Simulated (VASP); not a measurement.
# AgOs2 (P6_3/mmc) in VASP: a series of runs

Runs on AgOs2. Level: PBE. Tasks: single point, relaxation of cell and atoms.

Program: VASP 6.6.1. These are calculated values, not measurements. Logs are shortened: lines on timing, memory, paths and dates and some standing lists are left out, and cuts for length are marked.

### 1 The cell of the first run

It takes space group P6_3/mmc (No. 194, hexagonal). Conventional cell: a = 2.767 Å, b = 2.767 Å, c = 13.934 Å, α = 90.00°, β = 90.00°, γ = 120.00°. Within 3.6 Å of Ag (site symmetry -6m2) lie 6 Ag at 2.77 Å and 6 Os at 2.93 Å. Within 3.4 Å of Os (site symmetry 3m) lie 9 Os at 2.60 to 2.77 Å and 3 Ag at 2.93 Å.

### 2 Single point, PBE

Input file INCAR:

```
PREC = Accurate ; ENCUT = 520
EDIFF = 1E-7 ; ISMEAR = 0
SIGMA = 0.1 ; LREAL = False
LASPH = True ; NELM = 80
ALGO = Fast ; ISIF = 2
LWAVE = False ; LCHARG = True
GGA = PE ; LELF = True
LVHAR = True ; NBANDS = 36
```

Input file KPOINTS:

```
Automatic mesh
0
Gamma
  6 6 2
```

Input file POSCAR:

```
AgOs2
1.0
    2.7667528195      0.0000000000      0.0000000000
   -1.3833764097      2.3960782277      0.0000000000
    0.0000000000      0.0000000000     13.9344921756
Ag Os
2 4
Direct
    0.3333333333      0.6666666667      0.2500000000
    0.6666666667      0.3333333333      0.7500000000
    0.3333333333      0.6666666667      0.5735765668
    0.6666666667      0.3333333333      0.0735765668
    0.3333333333      0.6666666667      0.9264234332
    0.6666666667      0.3333333333      0.4264234332
```

Potentials or basis: VASP PAW PBE potentials, release 64 (Ag, Os).

Launch:

```bash
$ cat potpaw_PBE.64/Ag/POTCAR potpaw_PBE.64/Os/POTCAR > POTCAR
$ mpirun -np 1 vasp_std > vasp.out
```

OUTCAR:

```text
PREC = Accurate
   ENCUT = 520
   EDIFF = 1E-7
   ISMEAR = 0
   LREAL = False
   LASPH = True
   NELM = 80
   ISIF = 2
   GGA = PE

 ion  position               nearest neighbor table
   1  0.333  0.667  0.250-   4 2.93   6 2.93   4 2.93   6 2.93   4 2.93   6 2.93
   2  0.667  0.333  0.750-   3 2.93   5 2.93   3 2.93   5 2.93   3 2.93   5 2.93
   3  0.333  0.667  0.574-   6 2.60   6 2.60   6 2.60   2 2.93   2 2.93   2 2.93
   4  0.667  0.333  0.074-   5 2.60   5 2.60   5 2.60   1 2.93   1 2.93   1 2.93
   5  0.333  0.667  0.926-   4 2.60   4 2.60   4 2.60   2 2.93   2 2.93   2 2.93
   6  0.667  0.333  0.426-   3 2.60   3 2.60   3 2.60   1 2.93   1 2.93   1 2.93

  LATTYP: Found a hexagonal cell.
 ALAT       =     2.7667528195
 C/A-ratio  =     5.0364066054

  Lattice vectors:

 A1 = (   2.7667528195,   0.0000000000,   0.0000000000)
 A2 = (  -1.3833764097,   2.3960782277,   0.0000000000)
 A3 = (   0.0000000000,   0.0000000000,  13.9344921756)

Analysis of symmetry for initial positions (statically):
=====================================================================
 Subroutine PRICEL returns:
 Original cell was already a primitive cell.

 Routine SETGRP: Setting up the symmetry group for a
 hexagonal supercell.

 Subroutine GETGRP returns: Found 24 space group operations
 (whereof 12 operations were pure point group operations)
 out of a pool of 24 trial point group operations.

The static configuration has the point symmetry D_3d.
 The point group associated with its full space group is D_6h.

Analysis of symmetry for dynamics (positions and initial velocities):
=====================================================================
 Subroutine PRICEL returns:
 Original cell was already a primitive cell.

 Routine SETGRP: Setting up the symmetry group for a
 hexagonal supercell.

 Subroutine GETGRP returns: Found 24 space group operations
 (whereof 12 operations were pure point group operations)
 out of a pool of 24 trial point group operations.

The dynamic configuration has the point symmetry D_3d.
 The point group associated with its full space group is D_6h.

 Subroutine INISYM returns: Found 24 space group operations
 (whereof 12 operations are pure point group operations),
 and found     1 'primitive' translations

----------------------------------------------------------------------------------------

                                     Primitive cell

  volume of cell :      92.3767

  direct lattice vectors                    reciprocal lattice vectors
     2.766752820  0.000000000  0.000000000     0.361434528  0.208674322  0.000000000
    -1.383376410  2.396078228  0.000000000     0.000000000  0.417348644  0.000000000
     0.000000000  0.000000000 13.934492176     0.000000000  0.000000000  0.071764366

  length of vectors
     2.766752820  2.766752819 13.934492176     0.417348644  0.417348644  0.071764366

  position of ions in fractional coordinates (direct lattice)
     0.333333333  0.666666667  0.250000000
     0.666666667  0.333333333  0.750000000
     0.333333333  0.666666667  0.573576567
     0.666666667  0.333333333  0.073576567
     0.333333333  0.666666667  0.926423433
     0.666666667  0.333333333  0.426423433

  ion indices of the primitive-cell ions
   primitive index   ion index
                 1           1
                 2           2
                 3           3
                 4           4
                 5           5
                 6           6

----------------------------------------------------------------------------------------

 KPOINTS: Automatic mesh

Automatic generation of k-mesh.
 Grid dimensions read from file:
 generate k-points for:    6    6    2

 Generating k-lattice:

  Cartesian coordinates                     Fractional coordinates (reciprocal lattice)
     0.060239088  0.034779054  0.000000000     0.166666667  0.000000000  0.000000000
     0.000000000  0.069558107  0.000000000     0.000000000  0.166666667  0.000000000
     0.000000000  0.000000000  0.035882183     0.000000000  0.000000000  0.500000000

  Length of vectors
     0.069558107  0.069558107  0.035882183

  Shift w.r.t. Gamma in fractional coordinates (k-lattice)
     0.000000000  0.000000000  0.000000000

 Subroutine IBZKPT returns following result:
 ===========================================

 Found     14 irreducible k-points:

 Following reciprocal coordinates:
            Coordinates               Weight
  0.000000  0.000000  0.000000      1.000000
  0.166667  0.000000  0.000000      6.000000
  0.333333  0.000000  0.000000      6.000000
  0.500000  0.000000  0.000000      3.000000
  0.166667  0.166667  0.000000      6.000000
  0.333333  0.166667  0.000000     12.000000
  0.333333  0.333333  0.000000      2.000000
  0.000000  0.000000  0.500000      1.000000
  0.166667  0.000000  0.500000      6.000000
  0.333333  0.000000  0.500000      6.000000
  0.500000  0.000000  0.500000      3.000000
  0.166667  0.166667  0.500000      6.000000
  0.333333  0.166667  0.500000     12.000000
  0.333333  0.333333  0.500000      2.000000
   k-points           NKPTS =     14   k-points in BZ     NKDIM =     14   number of bands    NBANDS=     36
   number of dos      NEDOS =    301   number of ions     NIONS =      6
   total plane-waves  NPLWV =  62208
   dimension x,y,z NGX =    24 NGY =   24 NGZ =  108
   dimension x,y,z NGXF=    48 NGYF=   48 NGZF=  216
   ions per type =               2   4
   NGX,Y,Z   is equivalent  to a cutoff of  14.42, 14.42, 12.88 a.u.
   NGXF,Y,Z  is equivalent  to a cutoff of  28.84, 28.84, 25.77 a.u.
 SYSTEM =  unknown system
   PREC   = accura    normal or accurate (medium, high low for compatibility)
   ISTART =      0    job   : 0-new  1-cont  2-samecut
   ICHARG =      2    charge: 1-file 2-atom 10-const
   ISPIN  =      1    spin polarized calculation?
   LNONCOLLINEAR =      F non collinear calculations
   LSORBIT =      F    spin-orbit coupling
   LASPH  =      T    aspherical Exc in radial PAW
   ENCUT  =  520.0 eV  38.22 Ry    6.18 a.u.   5.14  5.14 25.91*2*pi/ulx,y,z
   NELM   =     80;   NELMIN=  2; NELMDL= -5     # of ELM steps
   EDIFF  = 0.1E-06   stopping-criterion for ELM
   LREAL  =      F    real-space projection
   EDIFFG = 0.1E-05   stopping-criterion for IOM
   NSW    =      0    number of steps for IOM
   IBRION =     -1    ionic relax: 0-MD 1-quasi-New 2-CG
   NFREE  =      0    steps in history (QN), initial steepest desc. (CG)
   ISIF   =      2    stress and relaxation
   ISYM   =      2    0-nonsym 1-usesym 2-fastsym
   POTIM  = 0.5000    time-step for ionic-motion
   TEBEG  =    0.0;   TEEND  =   0.0 temperature during run
   PSTRESS=    0.0 pullay stress
   NELECT =      54.0000    total number of electrons
   NUPDOWN=      -1.0000    fix difference up-down
   EMIN   =  10.00;   EMAX   =-10.00  energy-range for DOS
   EFERMI =   0.00;   METHOD = LEGACY
   ISMEAR =     0;   SIGMA  =   0.10  broadening in eV -4-tet -1-fermi 0-gaus
   EFERMI_NEDOS =   21; number of points for ismear=-14 and -15
   IALGO  =     68    algorithm
   IMIX   =      4    mixing-type and parameters
     AMIX     =   0.40;   BMIX     =  1.00
     AMIX_MAG =   1.60;   BMIX_MAG =  1.00
  volume/ion in A,a.u.               =      15.40       103.90
  Fermi-wavevector in a.u.,A,eV,Ry     =   1.368838  2.586728 25.493458  1.873716
  Thomas-Fermi vector in A             =   2.494766
   LORBIT       =      0    0 simple, 1 ext, 2 COOP (PROOUT), +10 PAW based schemes
   GGA     = PE    functional components
   LHFCALC =     F    Hartree Fock is set to
   AEXX    =    0.0000 exact exchange contribution
   IVDW    =     0    specifies the selected vdW correction
   LEPSILON=     F    determine dielectric tensor
   LRPA    =     F    only Hartree local field effects (RPA)
 non-spin polarized calculation
 RMM-DIIS sequential band-by-band and
 Gauss-broadening in eV      SIGMA  =   0.10
  energy-cutoff  :      520.00
  volume of cell :       92.38
 maximum number of plane-waves:      2503
 NGX is ok and might be reduce to    24
   NGX = 11   NGY = 11   NGZ = 51

 number of electron      54.0000003 magnetization

 Free energy of the ion-electron system (eV)
  ---------------------------------------------------
  ext. energy  EPLUGINS =         0.00000000
  ---------------------------------------------------
  free energy    TOTEN  =       -48.08701806 eV

  energy without entropy =      -48.04999381  energy(sigma->0) =      -48.06850594

 E-fermi :   8.5994     XC(G=0): -13.2513

 val. band max:        8.5698820495   @ k =   0.1667   0.0000   0.5000
 cond. band min:       8.6223861963   @ k =   0.1667   0.1667   0.0000
 fundamental gap:      0.0525041467
 Fermi energy:         8.5994084271

 k-point     1 :       0.0000    0.0000    0.0000
  band No.  band energies     occupation
      1      -1.1535      2.00000
      2      -0.7429      2.00000
      3       0.6833      2.00000
      4       1.2153      2.00000
      5       1.7453      2.00000
      6       1.9223      2.00000
[... 28 lines left out ...]
     35      10.1897      0.00000
     36      10.1897      0.00000

 k-point     2 :       0.1667    0.0000    0.0000
  band No.  band energies     occupation
      1      -0.1697      2.00000
      2       0.2095      2.00000
      3       1.5261      2.00000
      4       2.1555      2.00000
      5       2.3609      2.00000
      6       2.5649      2.00000
[... 28 lines left out ...]
     35      10.8006      0.00000
     36      12.6612      0.00000

 k-point     3 :       0.3333    0.0000    0.0000
  band No.  band energies     occupation
      1       1.5572      2.00000
      2       1.6263      2.00000
      3       2.0537      2.00000
      4       2.3783      2.00000
      5       2.4022      2.00000
      6       2.5090      2.00000
[... 28 lines left out ...]
     35      11.5486      0.00000
     36      14.7492      0.00000

 k-point     4 :       0.5000    0.0000    0.0000
  band No.  band energies     occupation
      1       1.6213      2.00000
      2       1.6781      2.00000
      3       1.9410      2.00000
      4       2.0127      2.00000
      5       2.1027      2.00000
      6       2.2084      2.00000
[... 28 lines left out ...]
     35      12.8028      0.00000
     36      13.4830      0.00000

 k-point     5 :       0.1667    0.1667    0.0000
  band No.  band energies     occupation
      1       1.4233      2.00000
      2       1.5788      2.00000
      3       2.5258      2.00000
      4       2.8902      2.00000
      5       3.0723      2.00000
      6       3.1667      2.00000
[... 265 lines left out ...]
 k-point    12 :       0.1667    0.1667    0.5000
  band No.  band energies     occupation
      1       1.4927      2.00000
      2       1.4927      2.00000
      3       2.7040      2.00000
      4       2.7040      2.00000
      5       3.1107      2.00000
      6       3.1107      2.00000
[... 28 lines left out ...]
     35      12.9002      0.00000
     36      12.9002      0.00000

 k-point    13 :       0.3333    0.1667    0.5000
  band No.  band energies     occupation
      1       2.3130      2.00000
      2       2.3130      2.00000
      3       2.4556      2.00000
      4       2.4556      2.00000
      5       2.7354      2.00000
      6       2.7354      2.00000
[... 28 lines left out ...]
     35      14.5920      0.00000
     36      14.5920      0.00000

 k-point    14 :       0.3333    0.3333    0.5000
  band No.  band energies     occupation
      1       2.7976      2.00000
      2       2.7976      2.00000
      3       3.0112      2.00000
      4       3.0112      2.00000
      5       3.3040      2.00000
      6       3.3040      2.00000
[... 28 lines left out ...]
     35      14.5298      0.00000
     36      14.5299      0.00000

------------------------ aborting loop because EDIFF is reached ----------------------------------------

  FORCE on cell =-STRESS in cart. coord.  units (eV):
  Direction    XX          YY          ZZ          XY          YZ          ZX
  --------------------------------------------------------------------------------------
  -------------------------------------------------------------------------------------
  Total       -0.1624670     -0.1624670     -0.1149806     -0.0000000     -0.0000000      0.0000000
  in kB       -2.8178199     -2.8178199     -1.9942173     -0.0000000     -0.0000000      0.0000000
  external PRESSURE =      -2.5432857 kB  Pullay stress =       0.0000000 kB

 VOLUME and BASIS-vectors are now :
 -----------------------------------------------------------------------------
  energy-cutoff  :      520.00
  volume of cell :       92.38
      direct lattice vectors                 reciprocal lattice vectors
     2.766752820  0.000000000  0.000000000     0.361434528  0.208674322  0.000000000
    -1.383376410  2.396078228  0.000000000     0.000000000  0.417348644  0.000000000
     0.000000000  0.000000000 13.934492176     0.000000000  0.000000000  0.071764366

 POSITION                                       TOTAL-FORCE (eV/Angst)
 -----------------------------------------------------------------------------------
     -0.00000      1.59739      3.48362         0.000000      0.000000      0.000000
      1.38338      0.79869     10.45087        -0.000000     -0.000000      0.000000
     -0.00000      1.59739      7.99250         0.000000      0.000000     -0.000059
      1.38338      0.79869      1.02525         0.000000     -0.000000     -0.000059
     -0.00000      1.59739     12.90924         0.000000      0.000000      0.000059
      1.38338      0.79869      5.94199        -0.000000     -0.000000      0.000059
 -----------------------------------------------------------------------------------
    total drift:                                0.000000     -0.000000      0.000000

  FREE ENERGIE OF THE ION-ELECTRON SYSTEM (eV)
  ---------------------------------------------------
  free  energy   TOTEN  =       -48.0870180629 eV

  energy  without entropy=      -48.0499938124  energy(sigma->0) =      -48.06850594
```

Wall time 2.9 min (1 thread of Intel Xeon 8259CL, shared host); peak memory 0.25 GiB.

What came out:

- Free energy: -48.0870 eV
- Pressure: -0.3 GPa
- Band gap on the k mesh: zero (bands 27 and 28 overlap by 3.12 eV)

Levels at points of the mesh, in eV from the Fermi level:
```csv
k point,band 22,band 23,band 24,band 25,band 26,band 27,band 28,band 29,band 30,band 31
"(0.00, 0.00, 0.00)",-2.63,-2.59,-2.59,-2.58,-2.58,-1.91,-0.31,-0.16,-0.16,-0.06
"(0.50, 0.00, 0.00)",-1.29,-0.46,0.04,0.79,1.07,1.39,1.48,1.73,2.12,2.12
"(0.00, 0.00, 0.50)",-2.74,-2.58,-2.58,-2.58,-2.58,-1.17,-1.17,-0.11,-0.11,-0.11
"(0.50, 0.00, 0.50)",-1.23,-0.75,-0.75,1.24,1.24,1.25,1.25,2.12,2.12,2.56
```

Caveat: the k points lie up to 0.44 Å⁻¹ apart, too coarse for converged energies and pressures of a metal; spin-orbit coupling is left out, which moves the levels of the heavy elements.

### 3 Relaxation of cell and atoms, PBE

This run uses another cell than the first one, of 14.46 Å³/atom.

Input file INCAR:

```
SYSTEM = AgOs2
ALGO     = Normal         ! electronic algorithm
EDIFF    = 1E-7           ! SCF threshold, eV
EDIFFG   = -0.04          ! ionic threshold
ENCUT    = 600            ! plane-wave cutoff, eV
GGA      = PE             ! functional
IBRION   = 2              ! ionic algorithm
ISIF     = 3              ! what is computed and relaxed
ISMEAR   = 0              ! smearing method
LASPH    = .True.         ! aspherical terms in the spheres
LCHARG   = .False.        ! write CHGCAR
LREAL    = .False.        ! projectors in reciprocal space
LWAVE    = .False.        ! write WAVECAR
NELM     = 100            ! most SCF steps
NSW      = 90             ! ionic steps
PREC     = Accurate       ! precision mode
SIGMA    = 0.1            ! smearing width, eV
```

Input file KPOINTS:

```
k-points
0
Gamma
  6 6 2
  0 0 0
```

Input file POSCAR:

```
AgOs2
1.0
    2.9530890479      0.0000000000      0.0000000000
   -1.4765445239      2.5574501351      0.0000000000
    0.0000000000      0.0000000000     11.4863054247
Ag Os
2 4
Direct
    0.3333333333      0.6666666667      0.2500000000
    0.6666666667      0.3333333333      0.7500000000
    0.3333333333      0.6666666667      0.6275000000
    0.6666666667      0.3333333333      0.1275000000
    0.3333333333      0.6666666667      0.8725000000
    0.6666666667      0.3333333333      0.3725000000
```

Potentials or basis: VASP PAW PBE potentials, release 64 (Ag, Os).

Launch:

```bash
$ cat potpaw_PBE.64/Ag/POTCAR potpaw_PBE.64/Os/POTCAR > POTCAR
$ mpirun -np 1 vasp_std > vasp.out
```

Run time: 34 min. Hardware: 1 thread of Intel Xeon 8259CL, shared host; peak memory 0.27 GiB.

The run converged. Its results:

```yaml
Free_energy: -48.0828 eV
Relaxed_volume: 15.37 Å³/atom
Relaxed_cell: a = 2.766 Å, b = 2.766 Å, c = 13.918 Å, α = 90.00°, β = 90.00°, γ = 120.00°
Space_group_after_relaxing_to_0.1_Å: P6_3/mmc (No. 194)
Pressure_after_relaxing: 0.1 GPa
Largest_force_after_relaxing: 0.014 eV/Å
```

Forces on the atoms (eV/Å):
```
Ag   0.000  0.000  0.000
Ag   0.000  0.000  0.000
Os   0.000  0.000 -0.014
Os   0.000  0.000 -0.014
Os   0.000  0.000  0.014
Os   0.000  0.000  0.014
```

Stress tensor (GPa, compression positive):
```
0.02 0.00 0.00
0.00 0.02 0.00
0.00 0.00 0.19
```

Final structure:
```
Ag Os
1.0
     2.76639    0.00000    0.00000
    -1.38320    2.39577    0.00000
     0.00000    0.00000   13.91753
Ag Os
2 4
Direct
  0.33333 0.66667 0.25000
  0.66667 0.33333 0.75000
  0.33333 0.66667 0.57368
  0.66667 0.33333 0.07368
  0.33333 0.66667 0.92632
  0.66667 0.33333 0.42632
```

Levels at points of the mesh, in eV from the Fermi level:
```tsv
k point	band 24	band 25	band 26	band 27	band 28	band 29
(0.00, 0.00, 0.00)	-2.59	-2.58	-2.58	-1.91	-0.31	-0.16
(0.50, 0.00, 0.00)	0.04	0.78	1.07	1.40	1.48	1.74
(0.00, 0.00, 0.50)	-2.58	-2.58	-2.58	-1.17	-1.17	-0.11
(0.50, 0.00, 0.50)	-0.75	1.24	1.24	1.25	1.25	2.12
```

Caveat: the k points lie up to 0.44 Å⁻¹ apart in the final cell; the highest band isn't always empty, so the run may have too few bands; a cell axis changed by over 15 % at a fixed basis, so the end point is rough; spin-orbit coupling is left out, which moves the levels of the heavy elements.

The gap in the log of VASP goes by the Fermi energy; the results here count the filled bands.

Follow-up:

The output of one of the VASP runs behind these results (AgOs2, PBE, 6×6×2 mesh) holds a warning:

```
Your highest band is occupied at some k-points! Unless you are
performing a calculation for an insulator or semiconductor, without
unoccupied bands, you have included TOO FEW BANDS!! Please increase
the parameter NBANDS in file INCAR to ensure that the highest band
is unoccupied at all k-points. It is always recommended to include
a few unoccupied bands to accelerate the convergence of
molecular-dynamics runs (even for insulators or semiconductors),
since the presence of unoccupied bands improves wavefunction
prediction and helps to suppress 'band-crossings'.
```

With 32 bands the highest one wasn't always empty. A run without an empty band can't tell whether further states should be occupied, and if they should, its results are off.

So the calculation was run again with this line in the INCAR, all else as before:

```
NBANDS = 45
```

The warning no longer appears.

|  | first run | second run |
| --- | --- | --- |
| energy per atom, σ → 0 (eV) | -8.0107 | -8.0107 |
| relaxed volume per atom (Å³) | 15.37 | 15.37 |
| relaxed length of the first cell vector (Å) | 2.766 | 2.766 |
| relaxed length of the third cell vector (Å) | 13.918 | 13.918 |

Here the values hardly move, which could only be known by checking.

Both runs used VASP 6.6.1, the later one in a build with local bug fixes. The second took 30 min on one core of an Intel Xeon Platinum 8375C, on a shared host.
